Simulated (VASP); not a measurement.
# La in VASP: single point with PBE

Aim: the single point of La with PBE.

Program: VASP 6.6.1. These are calculated values, not measurements. Logs are shortened: lines on timing, memory, paths and dates and some standing lists are left out, and cuts for length are marked.

## (1) The cell of the first run

The cell holds a cluster in a box, 1 atom: a = 8.960 Å, b = 9.498 Å, c = 8.512 Å, α = 90.00°, β = 90.00°, γ = 90.00°.

## (2) Single point, PBE

INCAR reads:

```
SYSTEM = La
PREC = Accurate
ENCUT = 400
EDIFF = 1E-6
ISMEAR = -1
SIGMA = 0.1
LREAL = .FALSE.
LASPH = .TRUE.
NELM = 200
ALGO = Normal
ISIF = 2
LWAVE = .FALSE.
LCHARG = .FALSE.
GGA = PE
NBANDS = 12
GGA_COMPAT = .FALSE.
LMAXMIX = 6
```

KPOINTS reads:

```
Automatic mesh
0
G
  1 1 1
  0 0 0
```

POSCAR reads:

```
La
1.0
    8.9600000000      0.0000000000      0.0000000000
    0.0000000000      9.4980000000      0.0000000000
    0.0000000000      0.0000000000      8.5120000000
La
1
Direct
    0.5100000000      0.5200000000      0.4900000000
```

Potentials or basis: VASP PAW PBE potentials, release 64 (La).

Started as:

```console
$ cat potpaw_PBE.64/La/POTCAR > POTCAR
$ mpirun -np 1 vasp_gam > vasp.out
```

OUTCAR:

```text
SYSTEM = La
   PREC = Accurate
   ENCUT = 400
   EDIFF = 1E-6
   ISMEAR = -1
   LREAL = .FALSE.
   LASPH = .TRUE.
   NELM = 200
   ISIF = 2
   GGA = PE

 ion  position               nearest neighbor table
   1  0.510  0.520  0.490-

  LATTYP: Found a simple orthorhombic cell.
 ALAT       =     8.5120000000
 B/A-ratio  =     1.0526315789
 C/A-ratio  =     1.1158364662

  Lattice vectors:

 A1 = (   0.0000000000,   0.0000000000,   8.5120000000)
 A2 = (   8.9600000000,   0.0000000000,   0.0000000000)
 A3 = (   0.0000000000,   9.4980000000,   0.0000000000)

Analysis of symmetry for initial positions (statically):
=====================================================================
 Subroutine PRICEL returns:
 Original cell was already a primitive cell.

 Routine SETGRP: Setting up the symmetry group for a
 simple orthorhombic supercell.

 Subroutine GETGRP returns: Found  8 space group operations
 (whereof  1 operations were pure point group operations)
 out of a pool of  8 trial point group operations.

The static configuration has the point symmetry C_1 .
 The point group associated with its full space group is D_2h.

Analysis of symmetry for dynamics (positions and initial velocities):
=====================================================================
 Subroutine PRICEL returns:
 Original cell was already a primitive cell.

 Routine SETGRP: Setting up the symmetry group for a
 simple orthorhombic supercell.

 Subroutine GETGRP returns: Found  8 space group operations
 (whereof  1 operations were pure point group operations)
 out of a pool of  8 trial point group operations.

The dynamic configuration has the point symmetry C_1 .
 The point group associated with its full space group is D_2h.

 Subroutine INISYM returns: Found  8 space group operations
 (whereof  1 operations are pure point group operations),
 and found     1 'primitive' translations

----------------------------------------------------------------------------------------

                                     Primitive cell

  volume of cell :     724.3889

  direct lattice vectors                    reciprocal lattice vectors
     8.960000000  0.000000000  0.000000000     0.111607143  0.000000000  0.000000000
     0.000000000  9.498000000  0.000000000     0.000000000  0.105285323  0.000000000
     0.000000000  0.000000000  8.512000000     0.000000000  0.000000000  0.117481203

  length of vectors
     8.960000000  9.498000000  8.512000000     0.111607143  0.105285323  0.117481203

  position of ions in fractional coordinates (direct lattice)
     0.510000000  0.520000000  0.490000000

  ion indices of the primitive-cell ions
   primitive index   ion index
[... 49 lines left out ...]
   EDIFF  = 0.1E-05   stopping-criterion for ELM
   LREAL  =      F    real-space projection
   EDIFFG = 0.1E-04   stopping-criterion for IOM
   NSW    =      0    number of steps for IOM
   IBRION =     -1    ionic relax: 0-MD 1-quasi-New 2-CG
   NFREE  =      0    steps in history (QN), initial steepest desc. (CG)
   ISIF   =      2    stress and relaxation
   ISYM   =      2    0-nonsym 1-usesym 2-fastsym
   POTIM  = 0.5000    time-step for ionic-motion
   TEBEG  =    0.0;   TEEND  =   0.0 temperature during run
   PSTRESS=    0.0 pullay stress
   NELECT =      11.0000    total number of electrons
   NUPDOWN=      -1.0000    fix difference up-down
   EMIN   =  10.00;   EMAX   =-10.00  energy-range for DOS
   EFERMI =   0.00;   METHOD = LEGACY
   ISMEAR =    -1;   SIGMA  =   0.10  broadening in eV -4-tet -1-fermi 0-gaus
   EFERMI_NEDOS =   21; number of points for ismear=-14 and -15
   IALGO  =     38    algorithm
   IMIX   =      4    mixing-type and parameters
     AMIX     =   0.40;   BMIX     =  1.00
     AMIX_MAG =   1.60;   BMIX_MAG =  1.00
  volume/ion in A,a.u.               =     724.39      4888.42
  Fermi-wavevector in a.u.,A,eV,Ry     =   0.405398  0.766091  2.236086  0.164348
  Thomas-Fermi vector in A             =   1.357672
   LORBIT       =      0    0 simple, 1 ext, 2 COOP (PROOUT), +10 PAW based schemes
   GGA     = PE    functional components
   LHFCALC =     F    Hartree Fock is set to
   AEXX    =    0.0000 exact exchange contribution
   IVDW    =     0    specifies the selected vdW correction
   LEPSILON=     F    determine dielectric tensor
   LRPA    =     F    only Hartree local field effects (RPA)
 non-spin polarized calculation
  energy-cutoff  :      400.00
  volume of cell :      724.39
 maximum number of plane-waves:      6559
 NGX is ok and might be reduce to    60
   NGX = 29   NGY = 31   NGZ = 27

 number of electron      10.9999998 magnetization

 Free energy of the ion-electron system (eV)
  ---------------------------------------------------
  ext. energy  EPLUGINS =         0.00000000
  ---------------------------------------------------
  free energy    TOTEN  =        -0.74000242 eV

  energy without entropy =       -0.38302981  energy(sigma->0) =       -0.56151612

 E-fermi :  -2.4415     XC(G=0):  -2.0820

 val. band max:       -2.9969760994   @ k =   0.0000   0.0000   0.0000
 cond. band min:      -2.2560138182   @ k =   0.0000   0.0000   0.0000
 fundamental gap:      0.7409622813
 Fermi energy:        -2.4414988882

 k-point     1 :       0.0000    0.0000    0.0000
  band No.  band energies     occupation
      1     -37.3936      2.00000
      2     -21.0909      2.00000
      3     -21.0855      2.00000
      4     -21.0842      2.00000
      5      -2.9970      1.99229
      6      -2.2560      0.27061
      7      -2.2304      0.21599
      8      -2.1770      0.13257
      9      -2.1479      0.10080
     10      -2.1456      0.09867
     11      -2.1412      0.09460
     12      -2.1411      0.09446

------------------------ aborting loop because EDIFF is reached ----------------------------------------

  FORCE on cell =-STRESS in cart. coord.  units (eV):
  Direction    XX          YY          ZZ          XY          YZ          ZX
  --------------------------------------------------------------------------------------
  -------------------------------------------------------------------------------------
  Total       -0.5379415     -0.3568415     -0.7912898      0.0000000      0.0000000     -0.0000000
  in kB       -1.1897998     -0.7892492     -1.7501463      0.0000000      0.0000000     -0.0000000
  external PRESSURE =      -1.2430651 kB  Pullay stress =       0.0000000 kB

 VOLUME and BASIS-vectors are now :
 -----------------------------------------------------------------------------
  energy-cutoff  :      400.00
  volume of cell :      724.39
      direct lattice vectors                 reciprocal lattice vectors
     8.960000000  0.000000000  0.000000000     0.111607143  0.000000000  0.000000000
     0.000000000  9.498000000  0.000000000     0.000000000  0.105285323  0.000000000
     0.000000000  0.000000000  8.512000000     0.000000000  0.000000000  0.117481203

 POSITION                                       TOTAL-FORCE (eV/Angst)
 -----------------------------------------------------------------------------------
      4.56960      4.93896      4.17088         0.000000      0.000000      0.000000
 -----------------------------------------------------------------------------------
    total drift:                                0.000014     -0.000006      0.000017

  FREE ENERGIE OF THE ION-ELECTRON SYSTEM (eV)
  ---------------------------------------------------
  free  energy   TOTEN  =        -0.7400024191 eV

  energy  without entropy=       -0.3830298122  energy(sigma->0) =       -0.56151612
```

stdout:

```text
POSCAR found type information on POSCAR La
 POSCAR found :  1 types and       1 ions
 scaLAPACK will be used
 LDA part: xc-table for (Slater+PW92), standard interpolation
 POSCAR, INCAR and KPOINTS ok, starting setup
 FFT: planning ... GRIDC
[... 16 lines left out ...]
|     the parameter NBANDS in file INCAR to ensure that the highest band      |
|     is unoccupied at all k-points. It is always recommended to include      |
|     a few unoccupied bands to accelerate the convergence of                 |
|     molecular-dynamics runs (even for insulators or semiconductors),        |
|     since the presence of unoccupied bands improves wavefunction            |
|     prediction and helps to suppress 'band-crossings'.                      |
|                                                                             |
 -----------------------------------------------------------------------------
```

It took 2.7 min on 1 thread of Intel Xeon 6975P-C (Granite Rapids), shared host; peak memory 0.43 GiB.

What came out:

| Property | Result |
| --- | --- |
| Free energy | -0.7400 eV |
| Gap between the frontier levels | zero (an odd number of electrons rules out a gap without spin polarisation) |

Levels at points of the mesh, in eV from the Fermi level:
```
           k point  band 3  band 4  band 5  band 6  band 7  band 8
(0.00, 0.00, 0.00)  -18.64  -18.64   -0.56    0.19    0.21    0.26
```

Caveat: spin-orbit coupling is left out, which moves the levels of the heavy elements.

Refining the calculation:

There is a warning in the output of the VASP run above:

```
Your highest band is occupied at some k-points! Unless you are
performing a calculation for an insulator or semiconductor, without
unoccupied bands, you have included TOO FEW BANDS!! Please increase
the parameter NBANDS in file INCAR to ensure that the highest band
is unoccupied at all k-points. It is always recommended to include
a few unoccupied bands to accelerate the convergence of
molecular-dynamics runs (even for insulators or semiconductors),
since the presence of unoccupied bands improves wavefunction
prediction and helps to suppress 'band-crossings'.
```

With 12 bands the highest one wasn't always empty. A run without an empty band can't tell whether further states should be occupied, and if they should, its results are off.

So the calculation was run again with this line in the INCAR, and nothing else changed:

```
NBANDS = 18
```

The warning no longer appears.

|  | first run | second run |
| --- | --- | --- |
| energy per atom, σ → 0 (eV) | -0.5615 | -0.5727 |

With the change the energy per atom falls by 0.0112 eV. As far as this setting goes, the second run's values are the better ones. The other settings and the input cell are as before, and weren't tested.

Both runs used VASP 6.6.1, the later one in a build with local bug fixes that don't change this comparison. The second took 44 s on one core of an Intel Xeon 6975P-C, on a shared host.
